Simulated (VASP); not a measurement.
# Si2Sn3 (P6/mmm) in VASP: further runs, part 3 of 3

VASP 6.6.1. The steps go on from the part before.

**5. Relaxation of cell and atoms, PBE**

Input file INCAR:

```
SYSTEM = Si2Sn3
PREC     = Accurate       ! precision mode
ENCUT    = 600            ! plane-wave cutoff, eV
EDIFF    = 1E-6           ! SCF threshold, eV
ISMEAR   = 0              ! smearing method
SIGMA    = 0.1            ! smearing width, eV
LREAL    = .FALSE.        ! projectors in reciprocal space
LASPH    = .TRUE.         ! aspherical terms in the spheres
NELM     = 60             ! most SCF steps
ALGO     = Normal         ! electronic algorithm
ISIF     = 3              ! what is computed and relaxed
LWAVE    = .FALSE.        ! write WAVECAR
LCHARG   = .FALSE.        ! write CHGCAR
GGA      = PE             ! functional
IBRION   = 2              ! ionic algorithm
NSW      = 90             ! ionic steps
EDIFFG   = -0.04          ! ionic threshold
```

Input file KPOINTS:

```
regular mesh
0
G
  6 6 2
  0 0 0
```

Input file POSCAR:

```
Si2Sn3
1.0
    3.0432594600      0.0000000000      0.0000000000
   -1.5216297300      2.6355400000      0.0000000000
    0.0000000000      0.0000000000     14.2889877000
Si Sn
2 3
Direct
    0.0000000000      0.0000000000      0.6000000000
    0.0000000000      0.0000000000      0.4000000000
    0.0000000000      0.0000000000      0.8000000000
    0.0000000000      0.0000000000      0.0000000000
    0.0000000000      0.0000000000      0.2000000000
```

Potentials or basis: VASP PAW PBE potentials, release 64 (Si, Sn_d).

Command:

```console
$ cat potpaw_PBE.64/Si/POTCAR potpaw_PBE.64/Sn_d/POTCAR > POTCAR
$ mpirun -np 1 vasp_std > vasp.out
```

OUTCAR:

```text
SYSTEM = Si2Sn3
   PREC = Accurate
   ENCUT = 600
   EDIFF = 1E-6
   ISMEAR = 0
   LREAL = .FALSE.
   LASPH = .TRUE.
   NELM = 60
   ISIF = 3
   GGA = PE
   IBRION = 2
   NSW = 90
   EDIFFG = -0.04

 ion  position               nearest neighbor table
   1  0.000  0.000  0.600-   3 2.86   2 2.86
   2  0.000  0.000  0.400-   5 2.86   1 2.86
   3  0.000  0.000  0.800-   1 2.86   4 2.86
   4  0.000  0.000  0.000-   3 2.86   5 2.86
   5  0.000  0.000  0.200-   2 2.86   4 2.86

  LATTYP: Found a hexagonal cell.
 ALAT       =     3.0432594600
 C/A-ratio  =     4.6952906539

  Lattice vectors:

 A1 = (   3.0432594600,   0.0000000000,   0.0000000000)
 A2 = (  -1.5216297300,   2.6355400000,   0.0000000000)
 A3 = (   0.0000000000,   0.0000000000,  14.2889877000)

Analysis of symmetry for initial positions (statically):
[... 282 lines left out ...]
  energy  without entropy=      -20.1813426971  energy(sigma->0) =      -20.18144875

[... ionic steps 4 to 16 ...]

--------------------------------------- Ionic step       17  -------------------------------------------

 number of electron      49.9999997 magnetization

------------------------ aborting loop because EDIFF is reached ----------------------------------------
[... 73 lines left out ...]
--------------------------------------- Ionic step       19  -------------------------------------------

 number of electron      49.9999994 magnetization

 Free energy of the ion-electron system (eV)
  ---------------------------------------------------
  ext. energy  EPLUGINS =         0.00000000
  ---------------------------------------------------
  free energy    TOTEN  =       -20.42707464 eV

  energy without entropy =      -20.40829883  energy(sigma->0) =      -20.41768673

 E-fermi :   7.4947     XC(G=0): -10.1868

 val. band max:        7.4482306548   @ k =   0.1667   0.1667   0.5000
 cond. band min:       7.5530305902   @ k =   0.3333   0.1667   0.0000
 fundamental gap:      0.1047999354
 Fermi energy:         7.4946532734

 k-point     1 :       0.0000    0.0000    0.0000
  band No.  band energies     occupation
      1     -14.1716      2.00000
      2     -14.0951      2.00000
      3     -14.0788      2.00000
      4     -14.0788      2.00000
      5     -14.0780      2.00000
      6     -14.0780      2.00000
[... 483 lines left out ...]
  FREE ENERGIE OF THE ION-ELECTRON SYSTEM (eV)
  ---------------------------------------------------
  free  energy   TOTEN  =       -20.4270746350 eV

  energy  without entropy=      -20.4082988288  energy(sigma->0) =      -20.41768673

 reached required accuracy - stopping structural energy minimisation
```

CONTCAR:

```text
Si2Sn3
   1.00000000000000
     3.0888182300967553    0.0000000000000000    0.0000000000000000
    -1.5444091150483776    2.6749950521542352    0.0000000000000000
     0.0000000000000000   -0.0000000000000000   14.5405982632286168
  Si              Sn
     2     3
Direct
     0.0000000000000000    0.0000000000000000    0.5837802365318876
     1.0000000000000000    0.0000000000000000    0.4162197634681126
     0.0000000000000000    1.0000000000000000    0.7779089384854326
     0.0000000000000000    0.0000000000000000    0.0000000000000000
     0.0000000000000000    0.0000000000000000    0.2220910615145675

  0.00000000E+00  0.00000000E+00  0.00000000E+00
  0.00000000E+00  0.00000000E+00  0.00000000E+00
  0.00000000E+00  0.00000000E+00  0.00000000E+00
  0.00000000E+00  0.00000000E+00  0.00000000E+00
  0.00000000E+00  0.00000000E+00  0.00000000E+00
```

It took 8.8 min on 1 thread of AMD EPYC 7R13 (Zen 3), shared host; peak memory 0.25 GiB.

Results:

```
Free energy                           : -20.4271 eV
Relaxed volume                        : 24.03 Å³/atom
Relaxed cell                          : a = 3.089 Å, b = 3.089 Å, c = 14.541 Å, α = 90.00°, β = 90.00°, γ = 120.00°
Space group after relaxing (to 0.1 Å) : P6/mmm (No. 191)
Energy gained by relaxing             : 97.2 meV/atom
Ionic steps                           : 19
Pressure after relaxing               : 0.0 GPa
Largest force after relaxing          : 0.012 eV/Å
```

Forces on the atoms (eV/Å):
```
Si   0.000  0.000 -0.012
Si   0.000  0.000  0.012
Sn   0.000  0.000 -0.007
Sn   0.000  0.000  0.000
Sn   0.000  0.000  0.007
```

The path:
| step | energy change (eV) | largest force (eV/Å) | pressure (GPa) | volume (Å³) |
| --- | --- | --- | --- | --- |
| 1 | 0.0000 | 1.1460 | 4.42 | 114.61 |
| 2 | -0.2184 | 0.4166 | -1.51 | 125.26 |
| 3 | -0.2403 | 0.5513 | -0.30 | 122.21 |
| 4 | -0.2408 | 0.5339 | -0.45 | 122.54 |
| 5 | -0.2954 | 0.4339 | -0.55 | 122.33 |
| 6 | -0.3791 | 0.2893 | -0.50 | 121.66 |
| 7 | -0.4116 | 0.1477 | 0.08 | 120.51 |
| 8 | -0.4148 | 0.0890 | 0.35 | 120.02 |
| 9 | -0.4182 | 0.0558 | 0.14 | 120.47 |
| 10 | -0.4216 | 0.0932 | -0.49 | 121.82 |
| 11 | -0.4239 | 0.1061 | -0.46 | 121.73 |
| 12 | -0.4279 | 0.1531 | -0.44 | 121.47 |
| 13 | -0.4679 | 0.4572 | -0.35 | 120.93 |
| 14 | -0.4663 | 0.1938 | -0.42 | 121.36 |
| 15 | -0.4712 | 0.2837 | -0.44 | 121.15 |
| 16 | -0.4785 | 0.2783 | -0.01 | 120.25 |
| 17 | -0.4790 | 0.2628 | 0.08 | 120.02 |
| 18 | -0.4840 | 0.1314 | 0.05 | 120.08 |
| 19 | -0.4858 | 0.0116 | 0.02 | 120.14 |

Final structure:
```cif
data_structure
_symmetry_space_group_name_H-M 'P 1'
_symmetry_Int_Tables_number 1
_cell_length_a 3.0888
_cell_length_b 3.0888
_cell_length_c 14.5406
_cell_angle_alpha 90.000
_cell_angle_beta 90.000
_cell_angle_gamma 120.000
_cell_volume 120.14
loop_
_atom_site_label
_atom_site_type_symbol
_atom_site_fract_x
_atom_site_fract_y
_atom_site_fract_z
_atom_site_occupancy
Si1 Si 0.00000 0.00000 0.58378 1
Si2 Si 0.00000 0.00000 0.41622 1
Sn1 Sn 0.00000 0.00000 0.77791 1
Sn2 Sn 0.00000 0.00000 0.00000 1
Sn3 Sn 0.00000 0.00000 0.22209 1
```

Levels at points of the mesh, in eV from the Fermi level:
| k point | band 23 | band 24 | band 25 | band 26 | band 27 | band 28 |
| --- | --- | --- | --- | --- | --- | --- |
| (0.00, 0.00, 0.00) | 0.62 | 0.66 | 5.70 | 5.70 | 5.91 | 7.36 |
| (0.50, 0.00, 0.00) | -3.83 | -3.14 | -1.92 | -0.72 | 0.21 | 2.87 |
| (0.00, 0.00, 0.50) | -1.79 | 2.73 | 4.44 | 5.70 | 5.70 | 7.35 |
| (0.50, 0.00, 0.50) | -3.58 | -3.17 | -1.81 | -1.66 | 1.82 | 2.20 |

Caveat: the k points lie up to 0.39 Å⁻¹ apart in the final cell; the highest band isn't always empty, so the run may have too few bands; spin-orbit coupling is left out, which moves the levels of the heavy elements.

**6. The runs side by side**

```csv
task,cell,k mesh,cutoff (eV),gap on the mesh (eV),pressure (GPa),largest force (eV/Å)
single point,"a = 3.043, b = 3.043, c = 14.289 Å, angles 90.0, 90.0, 120.0°, 5 atoms, atomic positions A",6 × 6 × 2,520,none,4.2,1.12
single point,"a = 3.135, b = 3.135, c = 14.164 Å, angles 90.0, 90.0, 120.0°, 5 atoms, atomic positions B",6 × 6 × 2,520,none,-0.1,0.01
single point,"a = 3.109, b = 3.109, c = 14.186 Å, angles 90.0, 90.0, 120.0°, 5 atoms, atomic positions C",12 × 12 × 4,520,none,0.0,-
relaxation of cell and atoms,"relaxed from a = 3.043, b = 3.043, c = 14.289 Å, angles 90.0, 90.0, 120.0°, 5 atoms, atomic positions A",6 × 6 × 2,600,-,0.0,0.01
```

Alike in all rows: level PBE; potentials or basis VASP PAW PBE potentials, release 64 (Si, Sn_d); no spin polarisation; smearing gaussian 0.1 eV.

Caveats: some runs use coarse meshes; spin-orbit coupling is left out, which moves the levels of the heavy elements; forces of over 1 eV/Å act on the atoms, so gaps and moduli don't describe the material at rest (at least some runs); the highest band isn't always empty, so the run may have too few bands (at least some runs).

Absolute energies hang on the potentials; compare differences alone.

Checking the settings:

The output of one of the VASP runs behind these results (Si2Sn3, PBE, 6×6×2 mesh) holds a warning:

```
Your highest band is occupied at some k-points! Unless you are
performing a calculation for an insulator or semiconductor, without
unoccupied bands, you have included TOO FEW BANDS!! Please increase
the parameter NBANDS in file INCAR to ensure that the highest band
is unoccupied at all k-points. It is always recommended to include
a few unoccupied bands to accelerate the convergence of
molecular-dynamics runs (even for insulators or semiconductors),
since the presence of unoccupied bands improves wavefunction
prediction and helps to suppress 'band-crossings'.
```

With 30 bands the highest one wasn't always empty. A run without an empty band can't tell whether further states should be occupied, and if they should, its results are off.

So the calculation was run again with this line in the INCAR, all else as before:

```
NBANDS = 42
```

The warning no longer appears.

|  | first run | second run |
| --- | --- | --- |
| energy per atom, σ → 0 (eV) | -4.0835 | -4.0852 |
| relaxed volume per atom (Å³) | 24.03 | 24.04 |
| relaxed length of the first cell vector (Å) | 3.089 | 3.083 |
| relaxed length of the third cell vector (Å) | 14.541 | 14.605 |

Here the values hardly move, which could only be known by checking.

Both runs used VASP 6.6.1, the later one in a build with local bug fixes. The second took 7.1 min on one core of an Intel Xeon 6975P-C, on a shared host.
